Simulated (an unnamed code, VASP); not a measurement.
# GaAs in two plane-wave programs, part 2 of 2

Wanted: the spread between two codes on one cell, functional and k mesh. The cell is taken from a series of runs on this material, whose earlier steps may have relaxed, scaled, displaced or heated it; both programs get it as it stands.

VASP 6.6.1 and the unnamed code.

So far: Set-up; VASP: zone-centre phonons, PBEsol.

**3. The unnamed code: zone-centre phonons, PBEsol**

Level of this step: the unnamed code beside VASP: Kohn-Sham DFT, plane waves, PBEsol (unnamed code).

The unnamed code runs on its default PAW (the set named soft_2) files.

The same cell, functional and mesh now go to the unnamed code, which takes its cutoff from its data sets.

File input.yaml:

```yaml
crystal:
  lattice:
    - [0.0, 2.8300768883, 2.8300768883]
    - [2.8300768883, 0.0, 2.8300768883]
    - [2.8300768883, 2.8300768883, 0.0]
  atoms:
    - { symbol: As, position: [0.75, 0.75, 0.75] }
    - { symbol: Ga, position: [0.0, 0.0, 0.0] }
hamiltonian:
  xc: pbesol
  pseudopotentials: { kind: paw }
kpoints:
  mp_grid: { grid: [6, 6, 6] }
scf:
  occupations: { method: fixed }
phonons:
  method: dfpt
  qpoints: [[0, 0, 0]]
  dielectric: true
  rigid_motions: translations
```

Launch:

```bash
dft run input.yaml --threads 4 --pin off --max-ram 9216MiB --backend cpu --events-out ev --progress --plain --runs-dir out
```

Numbers of over 12 decimals in the logs are rounded to 6 here.

The program printed:

```text
Engine: dft, aarch64-unknown-linux-gnu
Pseudopotentials: kind: paw
Pseudopotential: As, paw, valence charge 15, recommended cutoff 420 eV (normal), As.paw
Pseudopotential: Ga, paw, valence charge 13, recommended cutoff 420 eV (normal), Ga.paw
Functional definition: PBEsol
  exchange = pbesol_x
  correlation = pbesol_c
Crystal: 2 atoms, lattice volume = 45.334 Å³
Basis set: ecut = 420 eV, 893 PW (Γ), exchange–correlation on 54×54×54 points (8 copies of the dense FFT grid, shifted against one another)
Bands: 18, of which v1, the nominal top of the filled ones, is band 14 counted from 1 (13 counted from 0)
Symmetry: 24 space group operations
k-points: 46 of 216 (irreducible under 4 space group operations, time reversal used)
Non-local potential: As, projectors of the file, l = 0: 2, l = 1: 2, l = 2: 3, l = 3: 1
Non-local potential: Ga, projectors of the file, l = 0: 2, l = 1: 2, l = 2: 3, l = 3: 1
PAW form: soft (Blöchl's): semilocal exchange-correlation on the pseudo side does not see the compensation charge
PAW frozen core: As, regenerated for the run's functional, and the local potential with it (the file was generated under x = pbe(κ = 0.804, μ = 0.219515), c = pbe(β = 0.066725))
PAW frozen core: Ga, regenerated for the run's functional, and the local potential with it (the file was generated under x = pbe(κ = 0.804, μ = 0.219515), c = pbe(β = 0.066725))
PAW one-centre angular grid: As, 590 points (default); XC on 64 Gauss nodes
PAW one-centre angular grid: Ga, 590 points (default); XC on 64 Gauss nodes
Initial density: superposition of atomic densities (neutral atoms: chi_scale 0, normalization atom), corrected by the library's trained network
Initial wavefunctions: pseudopotential atomic-orbital guess
Functional: x = pbesol(κ = 0.804, μ = 0.123457), c = pbesol(β = 0.046)
SCF iter   1: F=—  HF=-8556.836239 eV  |F-HF|=—  |Δ(HF+E_count)|=         —  Δρ=2.78e-3  dr2=5.86e-3  ethr=1.77e-3  ⟨swp⟩=4.6  Hψ=3426  notcnv=0  defer=72
preconditioner: auto → none  [insulator: Δε(μ)=0.404 eV  Ē_g=15.382 eV  n_scr=14 (ndim 8)  ℏωp=23.4 eV  f_vac=0.091  ε∞_Penn≈3.3]
SCF iter   2: F=—  HF=-8556.833514 eV  |F-HF|=—  |Δ(HF+E_count)|=   2.73e-3  Δρ=1.00e-3  dr2=4.64e-4  ethr=2.09e-5  ⟨swp⟩=2.6  Hψ=1744  notcnv=0  defer=84
SCF iter   3: F=—  HF=-8556.833540 eV  |F-HF|=—  |Δ(HF+E_count)|=   2.59e-5  Δρ=3.84e-4  dr2=6.99e-5  ethr=1.66e-6  ⟨swp⟩=2.0  Hψ=1342  notcnv=0  defer=84
SCF iter   4: F=—  HF=-8556.833539 eV  |F-HF|=—  |Δ(HF+E_count)|=   5.84e-7  Δρ=1.83e-4  dr2=9.99e-6  ethr=2.50e-7  ⟨swp⟩=2.0  Hψ=1252  notcnv=0  defer=72
SCF iter   5: F=—  HF=-8556.833544 eV  |F-HF|=—  |Δ(HF+E_count)|=   4.43e-6  Δρ=3.54e-5  dr2=3.06e-7  ethr=3.57e-8  ⟨swp⟩=2.0  Hψ=1242  notcnv=0
SCF iter   6: F=—  HF=-8556.833546 eV  |F-HF|=—  |Δ(HF+E_count)|=   2.19e-6  Δρ=1.99e-6  dr2=1.27e-9  ethr=1.09e-9  ⟨swp⟩=2.0  Hψ=985  notcnv=0
SCF iter   7: F=-8556.833546 eV  HF=-8556.833546 eV  |F-HF|=2.18e-11  |Δ(HF+E_count)|=   1.73e-9  Δρ=4.22e-7  dr2=4.11e-11  ethr=1.00e-12  ⟨swp⟩=7.1  Hψ=4636  notcnv=0
SCF 1 converged in 7 iterations: F = -8556.833546 eV  dr2 = 4.11e-11
  greatest PAW one-centre occupation: 0.999 electrons in one spin orbital (limit 2), on the As atom at site 0 (counted from 0), in its partial waves of l = 2
NSCF: frozen V_eff on 5 k-points
DFPT response loops at Γ: preconditioner auto → none (the input reference at scf.mixing.eps_inf says where Resta's filter doesn't serve); β = 0.50; Broyden in place of MSR1
── the response to a field inside a basis, on 8×8×8 k-points: an SCF that follows is theirs, and a resumed run solves both again ──
Bands: 15, of which v1, the nominal top of the filled ones, is band 14 counted from 1 (13 counted from 0)
k-points: 60
Initial density: handed on by an earlier stage of this run
Initial wavefunctions: pseudopotential atomic-orbital guess (no wavefunctions were taken with the density)
Eigensolver: Dense (60 Hₖ)
SCF iter   1: F=—  HF=-8556.857843 eV  |F-HF|=—  |Δ(HF+E_count)|=         —  Δρ=6.28e-4  dr2=2.50e-4  ethr=1.00e-1
preconditioner: auto → none  [insulator: Δε(μ)=0.442 eV  Ē_g=12.953 eV  n_scr=14 (ndim 8)  ℏωp=23.4 eV  f_vac=0.074  ε∞_Penn≈4.3]
SCF iter   2: F=—  HF=-8556.857777 eV  |F-HF|=—  |Δ(HF+E_count)|=   6.58e-5  Δρ=2.30e-4  dr2=1.68e-5  ethr=8.93e-7
SCF iter   3: F=—  HF=-8556.857775 eV  |F-HF|=—  |Δ(HF+E_count)|=   1.79e-6  Δρ=9.94e-5  dr2=3.66e-6  ethr=6.01e-8
SCF iter   4: F=—  HF=-8556.857775 eV  |F-HF|=—  |Δ(HF+E_count)|=   1.56e-7  Δρ=2.97e-5  dr2=2.22e-7  ethr=1.31e-8
SCF iter   5: F=-8556.857775 eV  HF=-8556.857775 eV  |F-HF|=1.15e-9  |Δ(HF+E_count)|=   6.98e-8  Δρ=5.95e-6  dr2=9.48e-9  ethr=7.94e-10
SCF 1 converged in 5 iterations: F = -8556.857775 eV  dr2 = 9.48e-9
DFPT response loops at Γ: mixed as the last ones told, above
WARN: field response: ε∞ stands inside a basis, on 8×8×8 points; the force constants stand on the 6×6×6 k-mesh, whose period is 8.38 times the interband length at k = (0.0000, 0.0000, 0.0000), direct gap 0.413 eV, under 14: take them and everything formed from them as unconverged, and compare with a denser kpoints.mp_grid
SCF converged after 7 iterations
Free energy (F): -8556.833546 eV
Harris-Foulkes:  -8556.833546 eV  (|F-HF|=2.18e-11)
Internal energy: -8556.833546 eV  (E = F + TS)
E sigma→0 (E₀):  -8556.833546 eV
Fermi energy:    8.012900 eV
--- Per-component energies (eV) ---
  E_band       = -317.104504
  E_kinetic    = 219.397150
  E_local      = -3924.182948  (includes V_loc(G=0)·N_el)
  E_nonlocal   = -242.183262
  E_hartree    = 1974.047711
  E_xc         = -147.175383
  E_vxc        = -137.354009  (∫ρ·V_xc dr)
  E_paw        = -3742.915421  (= ΣΔE_a)
  E_vpaw       = -180.876330  (= ΣTr[D̂ρ^β])
  E_aug_tail   = -0.000136  (compensation charges beyond the density's cutoff)
  E_ewald      = -2695.650664
  E_core_change = 1.829407  (= ΣΔE_core)
  E_smearing   = -0.000000  (= −TS)
  E_closure    = 0.000000  (closes the sum)
  Σ components = -8556.833546   (vs F -8556.833546, Δ=0.00e0)
--- Band table (eV; the first three rows and the last of 46) ---
  k-point 0: bands = [... 10 lower, -4.7158, 8.0129, 8.0129, 8.0129, 8.4260, 11.7052, 11.7052, 11.7052]
  k-point 1: bands = [... 10 lower, -4.3957, 5.2739, 7.6314, 7.6314, 9.5709, 12.2519, 12.2519, 12.6152]
  k-point 2: bands = [... 10 lower, -3.5693, 2.6145, 7.0858, 7.0858, 9.1457, 12.6632, 12.6632, 15.1387]
  k-point 45: bands = [... 10 lower, -2.4050, 1.5095, 4.3331, 5.5442, 11.5566, 12.2804, 14.1489, 15.3310]
--- Phonons (Γ-DFPT): 2 representative perturbations + reference, on 46 of 216 k-points (Σ response iterations 6) ---
  k mesh reduced under 4 symmetry operations, with k and −k counted as one. Each operation leaves every solved perturbation unchanged. A smaller set is not considered because the run solves the response to a homogeneous field
  ASR residual: 1.050e-4 → 0.000e0 eV/Å²; symmetrization residual: 4.104e-6 eV/Å²
  ASR residual per site (eV/Å²): 1.05e-4 1.00e-4
  Γ frequencies (cm⁻¹): 0.00 0.00 0.00 262.95 262.95 262.95
  ε∞ (high-frequency dielectric tensor):
       14.287830     0.000000    -0.000000
        0.000000    14.287830     0.000000
       -0.000000     0.000000    14.287830
  ε⁰ (static dielectric tensor: ions relaxed, cell fixed):
       16.236493    -0.000000    -0.000000
       -0.000000    16.236493     0.000000
       -0.000000     0.000000    16.236493
  ε⁰ − ε∞ (ionic part):
        1.948664    -0.000000     0.000000
       -0.000000     1.948664     0.000000
        0.000000     0.000000     1.948664
  softest optical mode at Γ: 262.95 cm⁻¹; the repairs (sum rule, projections) moved no ω² at Γ by more than (0.70 cm⁻¹)²
  Born effective charges Z* (e; rows j = field, columns β = displacement):
    site 0:
        -2.11730    0.00000   -0.00000
        -0.00000   -2.11730   -0.00000
         0.00000    0.00000   -2.11730
    site 1:
         2.11730   -0.00000    0.00000
         0.00000    2.11730    0.00000
        -0.00000   -0.00000    2.11730
  Z* charge neutrality: 1.083e-4 e pre-enforcement
  solved inside a basis spanned on kpoints, on 8×8×8 k-points transformed towards the longest dipole: ε∞ is read to err by 4.1e-2, Z* by 1.6e-2 e (field_mesh: kpoints solves on kpoints); Z* is corrected for what the basis lacks
  optical modes at Γ without the LO–TO term, one row a degenerate level:
      ω (cm⁻¹)  modes    IR ((D/Å)²/amu)
        262.95      3             8.5915
  optical modes at Γ + LO–TO along q̂ = [1.0000, 0.0000, 0.0000]:
      ω (cm⁻¹)  modes    IR ((D/Å)²/amu)
        262.95      2             5.7276
        280.31      1             2.8638
  optical modes at Γ + LO–TO along q̂ = [0.0000, 1.0000, 0.0000]:
      ω (cm⁻¹)  modes    IR ((D/Å)²/amu)
        262.95      2             5.7276
        280.31      1             2.8638
  optical modes at Γ + LO–TO along q̂ = [0.0000, 0.0000, 1.0000]:
      ω (cm⁻¹)  modes    IR ((D/Å)²/amu)
        262.95      2             5.7276
        280.31      1             2.8638
--- Phonons (arbitrary-q DFPT): 1 explicit q-point ---
  q = [0, 0, 0] (of the zone-centre solve; hermiticity 8.94e-7, symmetrization 2.64e-13): -0.00 0.00 0.00 262.95 262.95 262.95
  sum rule: each row above includes the acoustic sum rule's correction from the zone centre's row sums; it moved no ω² by more than (0.63 cm⁻¹)²
```

The job ended after 22 s (4 threads of Arm Neoverse N1, shared host; peak memory 0.53 GiB).

Reading the cycles: dr2 is the Hartree energy of the density residual (eV), the measure of convergence; HF is the Harris–Foulkes estimate of the energy, which meets the free energy F at convergence.

**4. Differences**

Known differences besides the potentials themselves: fixed occupations in the unnamed code, narrow Gaussian smearing in VASP; VASP's response is taken on the typed mesh, the unnamed code refines its own for the field response alone; the data sets hold 28 valence electrons in the unnamed code (default PAW (the set named soft_2) files) and 18 in VASP; the cutoff is 420 eV in the unnamed code and 650 eV in VASP; the unnamed code makes its cores anew for this functional, VASP keeps those of its PBE data sets; VASP leaves aspherical gradient terms in its spheres out (LASPH is not set), the unnamed code keeps them. Total energies have different zeros and are not compared.

Both answers:

| quantity | unnamed code | VASP | difference |
| --- | --- | --- | --- |
| optical mode 1 to 3 (cm⁻¹) | 262.9 | 263.6 | -0.23 % |

Not compared: the dielectric constant (VASP's value isn't converged on this mesh at a gap this small). Modes are paired by rising frequency and degeneracy, not by their patterns, so a pair may still set unlike modes beside each other.

**5. What the set-up changes**

Further runs change the set-up of one program: the unnamed code's method, potentials or start, or VASP's data sets, cutoff or form of LDA. The table gives the unnamed code less VASP for each quantity, since a change that brings one quantity closer may part another.

| run | optical mode 1 to 3 (%) |
| --- | --- |
| as above | -0.23 |
| VASP with the data sets As and Ga_h | -0.97 |

**6. Results**

| Quantity | Value |
| --- | --- |
| r.m.s. difference of the optical zone-centre modes, each program's sorted by frequency (zone-centre phonons, PBEsol) | 0.60 cm⁻¹ |

**Reading.** The r.m.s. difference of the optical zone-centre modes, each program's sorted by frequency is 0.60 cm⁻¹ (zone-centre phonons, PBEsol). Zone-centre phonons, PBEsol, VASP with the data sets As and Ga_h: the difference in optical mode 1 to 3 goes from -0.23 to -0.97 %. Such differences can come from data sets, numerical settings and the points named under the comparisons, not from the functional's error against experiment.

**Rerun: too coarse a k mesh for the dielectric tensor**

The input and log of the run discussed here aren't shown above.

The dielectric tensor of VASP's phonon run of GaAs at PBEsol with As + Ga_h comes from a 6×6×6 mesh. It converges far more slowly with the k mesh than the energy does, because the transitions with the least energy weigh most and often lie in a small part of the zone. VASP doesn't warn of that, so only denser meshes can show it.

The rerun has a denser mesh (without the modes, to save time). Changes to INCAR:

```diff
-KPAR = 2
-IBRION = 8
```

KPOINTS:

```
Automatic mesh
0
Gamma
48 48 48
0 0 0
```

VASP rounds the bands to 16 for these ranks. Before and after:

| run | k mesh | ε∞ xx |
| --- | --- | --- |
| first run | 6×6×6 | 80.350 |
| the same again | 6×6×6 | 80.351 |
| test | 9×9×9 | 32.864 |
| test | 12×12×12 | 21.586 |
| test | 18×18×18 | 16.067 |
| test | 24×24×24 | 14.860 |
| test | 36×36×36 | 14.337 |
| rerun | 48×48×48 | 14.246 |

The last step of the series changes these results by at most 0.091 in ε∞, which is about how well the rerun is converged in this setting. The first run was on 2 MPI ranks of Intel Xeon 6975P-C (Granite Rapids), shared host. The new runs used another build of VASP 6.6.1, and the rerun was on 4 MPI ranks of AMD EPYC (Zen 4) in a virtual machine, shared host.

ε∞ xx goes from 80.350 to 14.246 (-82.3 %). These values supersede the first ones. Other numbers and conclusions that rest on the first run may be off too.

[Lines on the potential files, build, host, timing and source positions are cut from VASP's logs without a mark.]

[Logs are printed without paths, hosts, clocks, repeated set-up lines and the standing remarks that a program may print on its own settings, such as how far it seeks lower states.]

[Hosts, paths, dates, database ids (printed as entryN), source tags and the programs' standing remarks are cut or masked in the printed files.]
